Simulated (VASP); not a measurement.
# SnSe2: how numerical settings change the zone-centre modes, part 3 of 3

How far do the zone-centre frequencies of SnSe2 depend on the numerical settings? The starting structure is a measured crystal structure from the Crystallography Open Database.

VASP 6.6.1.

Results so far: reference A2u 243.3 cm⁻¹; a 4×4×2 mesh A2u 243.3 cm⁻¹; a cutoff of 240 eV A2u 243.7 cm⁻¹.

### 5. Modes with an 8×8×6 mesh

Level of this step: LDA; plane waves and PAW (Sn_d, Se) (VASP).

Against step 2 the input has an 8×8×6 mesh.

File INCAR:

```
SYSTEM = SnSe2
PREC = Accurate
ENCUT = 450
EDIFF = 1E-08
NELM = 100
ISMEAR = 0
SIGMA = 0.03
LREAL = .FALSE.
ALGO = Normal
GGA = CA
NBANDS = 19
LORBIT = 11
LWAVE = .FALSE.
LCHARG = .FALSE.
KPAR = 2
IBRION = 8
LEPSILON = .TRUE.
ISIF = 2
```

File POSCAR:

```
SnSe2
1.0
    3.8071073613      0.0000000000      0.0000000000
   -1.9035536806      3.2970516898      0.0000000000
    0.0000000000      0.0000000000      5.8876560292
Sn Se
1 2
Direct
    0.0000000000      0.0000000000      0.0000000000
    0.6666666667      0.3333333333      0.7323637513
    0.3333333333      0.6666666667      0.2676362487
```

File KPOINTS:

```
Automatic mesh
0
Gamma
8 8 6
0 0 0
```

The projector-augmented-wave data sets are Sn_d and Se (LDA family, release 64).

Command:

```bash
mpirun -np 2 vasp_std
```

The log of the run:

```text
[... set-up lines as in an earlier step ...]
 entering main loop
       N       E                     dE             d eps       ncg     rms          rms(c)
DAV:   1     0.192250417121E+03    0.19225E+03   -0.11349E+04  1928   0.145E+03
DAV:   2     0.689331722205E+01   -0.18536E+03   -0.17996E+03  2035   0.367E+02
DAV:   3    -0.133613212153E+02   -0.20255E+02   -0.19687E+02  2376   0.111E+02
DAV:   4    -0.140627022241E+02   -0.70138E+00   -0.69999E+00  2216   0.215E+01
[...]
DAV:  13    -0.137922030756E+02   -0.61981E-07   -0.25984E-07  2115   0.414E-03    0.145E-03
DAV:  14    -0.137922030642E+02    0.11381E-07   -0.41817E-08  2062   0.126E-03    0.434E-04
DAV:  15    -0.137922030646E+02   -0.33060E-09   -0.37359E-09  1127   0.425E-04
   1 F= -.13792203E+02 E0= -.13792203E+02  d E =-.485447E-11
 Linear response reoptimize wavefunctions to high precision
DAV:   1    -0.137922030646E+02   -0.18645E-10   -0.44740E-10  1223   0.179E-04
 Linear response G [H, r] |phi>, progress :
  Direction:   1
       N       E                     dE             d eps       ncg     rms
[...]
RMM:  10    -0.803639167047E-01    0.81495E-08   -0.61687E-09 15586   0.306E-05    0.283E-06
 first order change of Fermi-energy  -0.19194E-05
 force on displaced ion       2 direction 1 :  -3.672   0.000   0.000
 Born effective charge ion    2 direction 1 :  -2.706  -0.001  -0.000
 Linear response progress:
  Degree of freedom:   4/  4
       N       E                     dE             d eps       ncg     rms          rms(c)
RMM:   1    -0.993467725903E-01   -0.99347E-01    0.65765E-02  4202   0.154E+00
RMM:   2    -0.972640357105E-01    0.20827E-02   -0.22831E-03  3373   0.258E-01    0.940E-02
RMM:   3    -0.971328240969E-01    0.13121E-03   -0.25891E-04  3613   0.805E-02    0.445E-02
RMM:   4    -0.971244634521E-01    0.83606E-05   -0.46029E-05  3681   0.399E-02    0.197E-02
[...]
RMM:   9    -0.971420166057E-01    0.59813E-07    0.72834E-08  3743   0.192E-04    0.295E-05
RMM:  10    -0.971419416928E-01    0.74913E-07   -0.45453E-08  4009   0.628E-05    0.824E-06
RMM:  11    -0.971419500193E-01   -0.83265E-08   -0.85139E-08  3920   0.236E-05    0.218E-06
 first order change of Fermi-energy  -0.89170E+00
 force on displaced ion       2 direction 3 :   0.000  -0.000  -8.434
 Born effective charge ion    2 direction 3 :   0.000  -0.000  -1.359
 Born effective charges drift removed
 Linear response finished
```

It took 7.2 min on 2 MPI ranks of Intel Xeon 6975P-C (Granite Rapids), shared host; peak memory 1.2 GiB; 14 min of CPU time.

Parts of OUTCAR (step 5):

```text
  Total       -0.0281526     -0.0281526      0.0306046     -0.0000000      0.0000000      0.0000000
  in kB       -0.6103315     -0.6103315      0.6634892     -0.0000000      0.0000000      0.0000000
  external PRESSURE =      -0.1857246 kB  Pullay stress =       0.0000000 kB

 POSITION                                       TOTAL-FORCE (eV/Angst)
 -----------------------------------------------------------------------------------
      0.00000      0.00000      0.00000        -0.000000      0.000000      0.000000
      1.90355      1.09902      4.31191        -0.000000      0.000000     -0.009438
     -0.00000      2.19803      1.57575         0.000000      0.000000      0.009438
 -----------------------------------------------------------------------------------
    total drift:                                0.000000     -0.000000      0.000000

 MACROSCOPIC STATIC DIELECTRIC TENSOR (including local field effects in DFT)
 ------------------------------------------------------
          15.386971     0.000000     0.000000
           0.000000    15.386971     0.000000
          -0.000000     0.000000    17.706849
 ------------------------------------------------------

 MACROSCOPIC STATIC DIELECTRIC TENSOR IONIC CONTRIBUTION
 ------------------------------------------------------
          12.998670     0.000000     0.000000
           0.000000    12.998670    -0.000000
           0.000000    -0.000000     1.168549
 ------------------------------------------------------

[... 1 part as in an earlier step ...]

[... 1 further part left out ...]
```

With an 8×8×6 mesh the modes are A2u 242.6, A1g 181.4, Eu 145.6, Eg 127.4 cm⁻¹; the largest shift is -0.7 cm⁻¹, in A2u, from the reference.

### 6. Modes with finite displacements

Against step 2 the input has IBRION = 6, NFREE = 2, POTIM = 0.015 and no LEPSILON (also changed: NSW).

INCAR: that of step 5 with these lines changed.

```diff
@@ -15,4 +15,6 @@
 KPAR = 2
-IBRION = 8
-LEPSILON = .TRUE.
+IBRION = 6
+NFREE = 2
+POTIM = 0.015
+NSW = 1
 ISIF = 2
```

POSCAR is that of step 5.

File KPOINTS:

```
Automatic mesh
0
Gamma
6 6 4
0 0 0
```

Command:

```bash
mpirun -np 2 vasp_std
```

The log of the run:

```text
[... set-up lines as in an earlier step ...]
 entering main loop
       N       E                     dE             d eps       ncg     rms          rms(c)
[... 15 cycles as in an earlier step ...]
   1 F= -.13781211E+02 E0= -.13781211E+02  d E =-.192065E-12
[... from here on, the cycles between the ionic steps are left out ...]
   2 F= -.13780620E+02 E0= -.13780620E+02  d E =-.204642E-12
   3 F= -.13780620E+02 E0= -.13780620E+02  d E =-.205040E-12
   4 F= -.13779566E+02 E0= -.13779566E+02  d E =-.280689E-12
   5 F= -.13779566E+02 E0= -.13779566E+02  d E =-.280458E-12
   6 F= -.13780801E+02 E0= -.13780801E+02  d E =-.419427E-12
   7 F= -.13780801E+02 E0= -.13780801E+02  d E =-.421500E-12
   8 F= -.13780242E+02 E0= -.13780242E+02  d E =-.399543E-11
   9 F= -.13780286E+02 E0= -.13780286E+02  d E =-.103942E-13
 Finite differences progress:
  Degree of freedom:   4/  4
  Displacement:        2/  2
  Total:               8/  8
```

Elapsed: 72 s, on 2 MPI ranks; peak memory 0.56 GiB; 2.4 min of CPU time.

OUTCAR, selected parts (step 6):

```text
  Total       -0.0700797     -0.0700797     -0.2052555     -0.0000000      0.0000000      0.0000000
  in kB       -1.5192860     -1.5192860     -4.4498165     -0.0000000      0.0000000      0.0000000
  external PRESSURE =      -2.4961295 kB  Pullay stress =       0.0000000 kB

 POSITION                                       TOTAL-FORCE (eV/Angst)
 -----------------------------------------------------------------------------------
      0.00000      0.00000      0.00000        -0.000000      0.000000     -0.108963
      1.90355      1.09902      4.29691         0.000000      0.000000      0.125127
     -0.00000      2.19803      1.57575         0.000000     -0.000000     -0.016164
 -----------------------------------------------------------------------------------
    total drift:                                0.000000      0.000000      0.000067

  FREE ENERGIE OF THE ION-ELECTRON SYSTEM (eV)
  ---------------------------------------------------
  free  energy   TOTEN  =       -13.7802858621 eV

  energy  without entropy=      -13.7802858621  energy(sigma->0) =      -13.78028586

[... 2 parts as in an earlier step ...]

[... 1 further part left out ...]
[key lines of the parts left out:]
E-fermi :   4.9233
```

The last energy, forces and stress in OUTCAR belong to the last displaced cell, not to that of POSCAR.

With finite displacements the modes are A2u 242.8, A1g 181.8, Eu 145.4, Eg 127.1 cm⁻¹; the largest shift is -0.5 cm⁻¹, in A2u, from the reference.

### 7. Comparison

```csv
run,A2u,A1g,Eu,Eg,method,core minutes
reference,243.3,181.9,145.4,127.2,perturbation theory,7.27
a 4×4×2 mesh,243.3,186.3,144.3,129.4,perturbation theory,2.07
a cutoff of 240 eV,243.7,181.8,146.7,127.6,perturbation theory,2.2
an 8×8×6 mesh,242.6,181.4,145.6,127.4,perturbation theory,14.3
finite displacements,242.8,181.8,145.4,127.1,finite displacements,2.4
```

Modes are in cm⁻¹, degenerate ones as one, matched between runs by symmetry and order. A number in brackets counts the listed modes of one symmetry from the lowest. The symmetry labels come from an automatic analysis and can be wrong where levels nearly coincide. Core minutes are wall time times ranks of the run shown, on a shared host.

### 8. Results

```
A2u, reference            : 243.3 cm⁻¹
Eg, reference             : 127.2 cm⁻¹
A2u, a 4×4×2 mesh         : 243.3 cm⁻¹
Eg, a 4×4×2 mesh          : 129.4 cm⁻¹
A2u, a cutoff of 240 eV   : 243.7 cm⁻¹
Eg, a cutoff of 240 eV    : 127.6 cm⁻¹
A2u, an 8×8×6 mesh        : 242.6 cm⁻¹
Eg, an 8×8×6 mesh         : 127.4 cm⁻¹
A2u, finite displacements : 242.8 cm⁻¹
Eg, finite displacements  : 127.1 cm⁻¹
```

In words: The largest change comes with a 4×4×2 mesh: +4.4 cm⁻¹ in A1g. On finer settings the modes change by up to -0.7 cm⁻¹ in A2u with an 8×8×6 mesh. Other changes move the modes by more: +4.4 cm⁻¹ in A1g with a 4×4×2 mesh and +1.3 cm⁻¹ in Eu with a cutoff of 240 eV. The dielectric constants and Born charges in the logs aren't compared here; at a small gap they can be far off, and in a run without a gap they mean nothing. The frequencies are harmonic, and the splitting of polar modes by their long-range field is left out. Further runs on this material are not shown.

### Rerun: too coarse a k mesh for the dielectric tensor

The dielectric tensor of the phonon run in step 5 comes from a 8×8×6 mesh. It converges far more slowly with the k mesh than the energy does, because the transitions with the least energy weigh most and often lie in a small part of the zone. VASP doesn't warn of that, so only denser meshes can show it.

The rerun has a denser mesh (without the modes, to save time). Changes to INCAR:

```diff
-KPAR = 2
+KPAR = 1
-IBRION = 8
```

KPOINTS:

```
Automatic mesh
0
Gamma
24 24 18
0 0 0
```

VASP rounds the bands to 32 for these ranks. Before and after:

| run | k mesh | ε∞ xx | ε∞ zz | wall time |
| --- | --- | --- | --- | --- |
| first run | 8×8×6 | 15.387 | 17.707 | 7.2 min |
| the same again | 8×8×6 | 15.387 | 17.707 | 2.9 min |
| test | 12×12×9 | 14.457 | 15.628 | 3.2 min |
| test | 16×16×12 | 14.257 | 15.253 | 9.9 min |
| rerun | 24×24×18 | 14.202 | 15.117 | 34 min |

The last step of the series changes these results by at most 0.137 in ε∞, which is about how well the rerun is converged in this setting. The first run was on 2 MPI ranks of Intel Xeon 6975P-C (Granite Rapids), shared host. The new runs used another build of VASP 6.6.1, on 16 MPI ranks of AMD EPYC (Zen 3) in a virtual machine, shared host.

ε∞ xx goes from 15.387 to 14.202 (-7.7 %) and ε∞ zz goes from 17.707 to 15.117 (-14.6 %). These values supersede the first ones. Other numbers and conclusions above still rest on the first settings, and may be off too.

[Lines on the potential files, build, host, timing and source positions are cut from VASP's logs without a mark.]

[Logs are printed without paths, hosts, clocks, repeated set-up lines and the standing remarks that a program may print on its own settings, such as how far it seeks lower states.]

[Hosts, paths, dates, database ids (printed as entryN), source tags and the programs' standing remarks are cut or masked in the printed files.]
